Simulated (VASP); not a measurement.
# MgO (P6_3mc) in VASP: further runs, part 2 of 2

VASP 6.6.1.

### 3 Single point, LDA

INCAR reads:

```
SYSTEM = MgO
PREC = Accurate ; ENCUT = 600
EDIFF = 1E-6 ; ISMEAR = 0
SIGMA = 0.05 ; LREAL = .False.
LASPH = .True. ; NELM = 120
ALGO = Normal ; ISIF = 2
LWAVE = .False. ; LCHARG = .True.
LELF = .True. ; LVHAR = .True.
NBANDS = 24 ; GGA_COMPAT = .False.
```

KPOINTS reads:

```
regular mesh
0
Gamma
  9 9 6
  0 0 0
```

POSCAR reads:

```
MgO
1.0
    3.2043501923      0.0000000000      0.0000000000
   -1.6021750962      2.7750486692      0.0000000000
    0.0000000000      0.0000000000      5.3097698531
Mg O
2 2
Direct
    0.3333333333      0.6666666667      0.0021597400
    0.6666666667      0.3333333333      0.5021597400
    0.3333333333      0.6666666667      0.4024402600
    0.6666666667      0.3333333333      0.9024402600
```

Potentials or basis: VASP PAW LDA potentials, release 64 (Mg_sv, O).

Command:

```sh
> cat potpaw_LDA.64/Mg_sv/POTCAR potpaw_LDA.64/O/POTCAR > POTCAR
> mpirun -np 1 vasp_std > vasp.out
```

OUTCAR:

```text
SYSTEM = MgO
   PREC = Accurate
   ENCUT = 600
   EDIFF = 1E-6
   ISMEAR = 0
   LREAL = .False.
   LASPH = .True.
   NELM = 120
   ISIF = 2

 ion  position               nearest neighbor table
   1  0.333  0.667  0.002-   4 1.92   4 1.92   4 1.92   3 2.13
   2  0.667  0.333  0.502-   3 1.92   3 1.92   3 1.92   4 2.13
   3  0.333  0.667  0.402-   2 1.92   2 1.92   2 1.92   1 2.13
   4  0.667  0.333  0.902-   1 1.92   1 1.92   1 1.92   2 2.13

  LATTYP: Found a hexagonal cell.
 ALAT       =     3.2043501923
 C/A-ratio  =     1.6570504266

  Lattice vectors:

 A1 = (   3.2043501923,   0.0000000000,   0.0000000000)
 A2 = (  -1.6021750962,   2.7750486692,   0.0000000000)
 A3 = (   0.0000000000,   0.0000000000,   5.3097698531)

Analysis of symmetry for initial positions (statically):
=====================================================================
 Subroutine PRICEL returns:
 Original cell was already a primitive cell.

 Routine SETGRP: Setting up the symmetry group for a
 hexagonal supercell.

 Subroutine GETGRP returns: Found 12 space group operations
 (whereof  6 operations were pure point group operations)
 out of a pool of 24 trial point group operations.
[... 165 lines left out ...]
  ---------------------------------------------------
  free energy    TOTEN  =       -25.75943185 eV

  energy without entropy =      -25.75943185  energy(sigma->0) =      -25.75943185

 E-fermi :   0.6484     XC(G=0): -10.5305

 val. band max:        0.3873904992   @ k =   0.0000   0.0000   0.0000
 cond. band min:       3.9191873370   @ k =   0.0000   0.0000   0.0000
 fundamental gap:      3.5317968378
 Fermi energy:         0.6484461170

 k-point     1 :       0.0000    0.0000    0.0000
  band No.  band energies     occupation
      1     -70.2583      2.00000
      2     -70.2554      2.00000
      3     -37.8051      2.00000
      4     -37.7661      2.00000
      5     -37.7452      2.00000
      6     -37.7452      2.00000
[... 637 lines left out ...]
     23      13.7450      0.00000
     24      18.2001      0.00000

 [... further k-points ...]
[... 5 lines left out ...]
  --------------------------------------------------------------------------------------
  -------------------------------------------------------------------------------------
  Total        1.2087234      1.2087234     -3.5957763     -0.0000000      0.0000000     -0.0000000
  in kB       41.0158035     41.0158035   -122.0160535     -0.0000000      0.0000000     -0.0000000
  external PRESSURE =     -13.3281489 kB  Pullay stress =       0.0000000 kB

 VOLUME and BASIS-vectors are now :
 -----------------------------------------------------------------------------
  energy-cutoff  :      600.00
  volume of cell :       47.22
      direct lattice vectors                 reciprocal lattice vectors
     3.204350192  0.000000000  0.000000000     0.312075753  0.180177020  0.000000000
    -1.602175096  2.775048669  0.000000000     0.000000000  0.360354040  0.000000000
     0.000000000  0.000000000  5.309769853     0.000000000  0.000000000  0.188332080

 POSITION                                       TOTAL-FORCE (eV/Angst)
 -----------------------------------------------------------------------------------
     -0.00000      1.85003      0.01147         0.000000     -0.000000      0.713395
      1.60218      0.92502      2.66635         0.000000      0.000000      0.713395
     -0.00000      1.85003      2.13687         0.000000     -0.000000     -0.713395
      1.60218      0.92502      4.79175        -0.000000      0.000000     -0.713395
 -----------------------------------------------------------------------------------
    total drift:                               -0.000001     -0.000001     -0.000786

  FREE ENERGIE OF THE ION-ELECTRON SYSTEM (eV)
  ---------------------------------------------------
  free  energy   TOTEN  =       -25.7594318517 eV

  energy  without entropy=      -25.7594318517  energy(sigma->0) =      -25.75943185
```

OSZICAR:

```text
N       E                     dE             d eps       ncg     rms          rms(c)
DAV:   1     0.353915896110E+03    0.35392E+03   -0.22575E+04  2440   0.169E+03
DAV:   2     0.431956005042E+01   -0.34960E+03   -0.33658E+03  2752   0.500E+02
DAV:   3    -0.274303622036E+02   -0.31750E+02   -0.31155E+02  3824   0.115E+02
DAV:   4    -0.301053378902E+02   -0.26750E+01   -0.26715E+01  2432   0.330E+01
DAV:   5    -0.302068480142E+02   -0.10151E+00   -0.10150E+00  2944   0.524E+00    0.131E+01
DAV:   6    -0.259296968564E+02    0.42772E+01   -0.12260E+01  2368   0.214E+01    0.444E+00
DAV:   7    -0.258291133496E+02    0.10058E+00   -0.50323E-01  2464   0.484E+00    0.247E+00
DAV:   8    -0.257612999058E+02    0.67813E-01   -0.12702E-01  2784   0.295E+00    0.397E-01
DAV:   9    -0.257591612266E+02    0.21387E-02   -0.74456E-03  2848   0.646E-01    0.116E-01
DAV:  10    -0.257594422212E+02   -0.28099E-03   -0.86158E-04  2648   0.212E-01    0.317E-02
DAV:  11    -0.257594384620E+02    0.37592E-05   -0.51680E-05  2856   0.661E-02    0.251E-02
DAV:  12    -0.257594319487E+02    0.65133E-05   -0.17312E-05  2728   0.438E-02    0.415E-03
DAV:  13    -0.257594318517E+02    0.96998E-07   -0.93719E-07  1664   0.881E-03
   1 F= -.25759432E+02 E0= -.25759432E+02  d E =-.877342E-16
```

stdout:

```text
POSCAR found type information on POSCAR MgO
 POSCAR found :  2 types and       4 ions
 scaLAPACK will be used
 LDA part: xc-table for (Slater(with rela. corr.)+CA(PZ))
 , standard interpolation
 POSCAR, INCAR and KPOINTS ok, starting setup
 FFT: planning ... GRIDC
 FFT: planning ... GRID_SOFT
 FFT: planning ... GRID
 WAVECAR not read
 entering main loop
```

Run time: 48 s. Hardware: 1 thread of Intel Xeon Platinum 8488C (Sapphire Rapids), shared host; peak memory 0.18 GiB.

Results:

```yaml
Free_energy: -25.7594 eV
Pressure: -1.3 GPa
Largest_force: 0.713 eV/Å
Band_gap_on_the_k_mesh: 3.53 eV, direct
```

Forces on the atoms (eV/Å):
```
Mg   0.000  0.000  0.713
Mg   0.000  0.000  0.713
O    0.000  0.000 -0.713
O    0.000  0.000 -0.713
```

Stress tensor (GPa, compression positive):
```
  4.10   0.00   0.00
  0.00   4.10   0.00
  0.00   0.00 -12.20
```

Caveat: the cutoff is under 1.25 times the usual one of these potentials, so pressure, stress and relaxed cells hold a basis-set (Pulay) error. A k mesh can miss the band edges.

### 4 Single point, LDA

INCAR reads:

```
PREC = Accurate
ENCUT = 600
EDIFF = 1E-6
ISMEAR = 0
SIGMA = 0.05
LREAL = False
LASPH = True
NELM = 120
ALGO = Normal
ISIF = 2
LWAVE = False
LCHARG = False
NBANDS = 24
GGA_COMPAT = False
```

KPOINTS reads:

```
Automatic mesh
0
Gamma
  9 9 6
```

POSCAR reads:

```
MgO
1.0
    3.4010127377      0.0000000000      0.0000000000
   -1.7005063689      2.9453634294      0.0000000000
    0.0000000000      0.0000000000      4.7134523992
Mg O
2 2
Direct
    0.3333333333      0.6666666667      0.0021597400
    0.6666666667      0.3333333333      0.5021597400
    0.3333333333      0.6666666667      0.4024402600
    0.6666666667      0.3333333333      0.9024402600
```

Command:

```sh
> cat potpaw_LDA.64/Mg_sv/POTCAR potpaw_LDA.64/O/POTCAR > POTCAR
> mpirun -np 1 vasp_std > vasp.out
```

It took 58 s on 1 thread of Intel Xeon Platinum 8259CL at 2.50GHz (Skylake/Cascade Lake), shared host; peak memory 0.18 GiB.

The run converged. Its results:

```
Free energy            : -25.7750 eV
Pressure               : -3.8 GPa
Largest force          : 1.024 eV/Å
Band gap on the k mesh : 3.26 eV, direct
```

Forces in eV/Å, atoms in the order of the input:
```
Mg   0.000  0.000 -1.024
Mg   0.000  0.000 -1.024
O    0.000  0.000  1.024
O    0.000  0.000  1.024
```

Stress tensor (GPa, compression positive):
```
-9.41  0.00  0.00
 0.00 -9.41  0.00
 0.00  0.00  7.43
```

Levels at points of the mesh, in eV from the valence-band top:
```tsv
k point	band 13	band 14	band 15	band 16	band 17	band 18	band 19	band 20
(0.00, 0.00, 0.00)	-1.04	-0.55	-0.55	0.00	3.26	8.19	10.58	13.00
(0.00, 0.00, 0.50)	-0.80	-0.80	-0.80	-0.80	5.81	5.81	13.48	13.48
```

Caveat: the cutoff is under 1.25 times the usual one of these potentials, so pressure, stress and relaxed cells hold a basis-set (Pulay) error; forces of over 1 eV/Å act on the atoms, so gaps and moduli don't describe the material at rest.

### 5 The runs side by side

```tsv
cell	gap on the mesh (eV)	pressure (GPa)	largest force (eV/Å)
a = 3.254, b = 3.254, c = 5.148 Å, angles 90.0, 90.0, 120.0°, 4 atoms	3.45	-3.0	0.44
a = 3.204, b = 3.204, c = 5.310 Å, angles 90.0, 90.0, 120.0°, 4 atoms	3.53	-1.3	0.71
a = 3.401, b = 3.401, c = 4.713 Å, angles 90.0, 90.0, 120.0°, 4 atoms	3.26	-3.8	1.02
```

Alike in all rows: task single point; level LDA; potentials or basis VASP PAW LDA potentials, release 64 (Mg_sv, O); no spin polarisation; k mesh 9 × 9 × 6; cutoff (eV) 600; smearing gaussian 0.05 eV.

Caveats: the cutoff is under 1.25 times the usual one of these potentials, so pressure, stress and relaxed cells hold a basis-set (Pulay) error; forces of over 1 eV/Å act on the atoms, so gaps and moduli don't describe the material at rest (some runs).

Absolute energies hang on the potentials; compare differences alone.

A second look at the settings:

A setting needs another look in the VASP runs behind these results. With these potentials the plane-wave cutoff is too low for an accurate stress. An incomplete basis shows most in the stress, where it acts as a false pressure (Pulay stress), and so also in a relaxed cell. The usual choice for stresses is about 1.3 times the largest ENMAX.

Each run in the table below was done again with the change shown and all else as before.

| run | change | quantity | first run | second run |
| --- | --- | --- | --- | --- |
| step 3: MgO, LDA, 9×9×6 mesh, Mg_sv, LELF .TRUE., LVHAR .TRUE. | ENCUT 600 → 650 | pressure (GPa) | -1.33 | -1.65 |
| step 4: MgO, LDA, 9×9×6 mesh, Mg_sv | ENCUT 600 → 650 | pressure (GPa) | -3.80 | -4.11 |
| MgO, LDA, 9×9×6 mesh, Mg_sv; its input isn't in this part, but step 5 uses its results | ENCUT 600 → 650 | pressure (GPa) | -3.01 | -3.32 |

As far as this setting goes, the second runs' values are the better ones. The other settings and the input cells are as before, and weren't tested. What the text above works out from the first values needs another look.

All runs used VASP 6.6.1, the later ones in a build with local bug fixes that don't change this comparison. The second runs took 22 s to 55 s each on one core of an Intel Xeon, on a shared host.
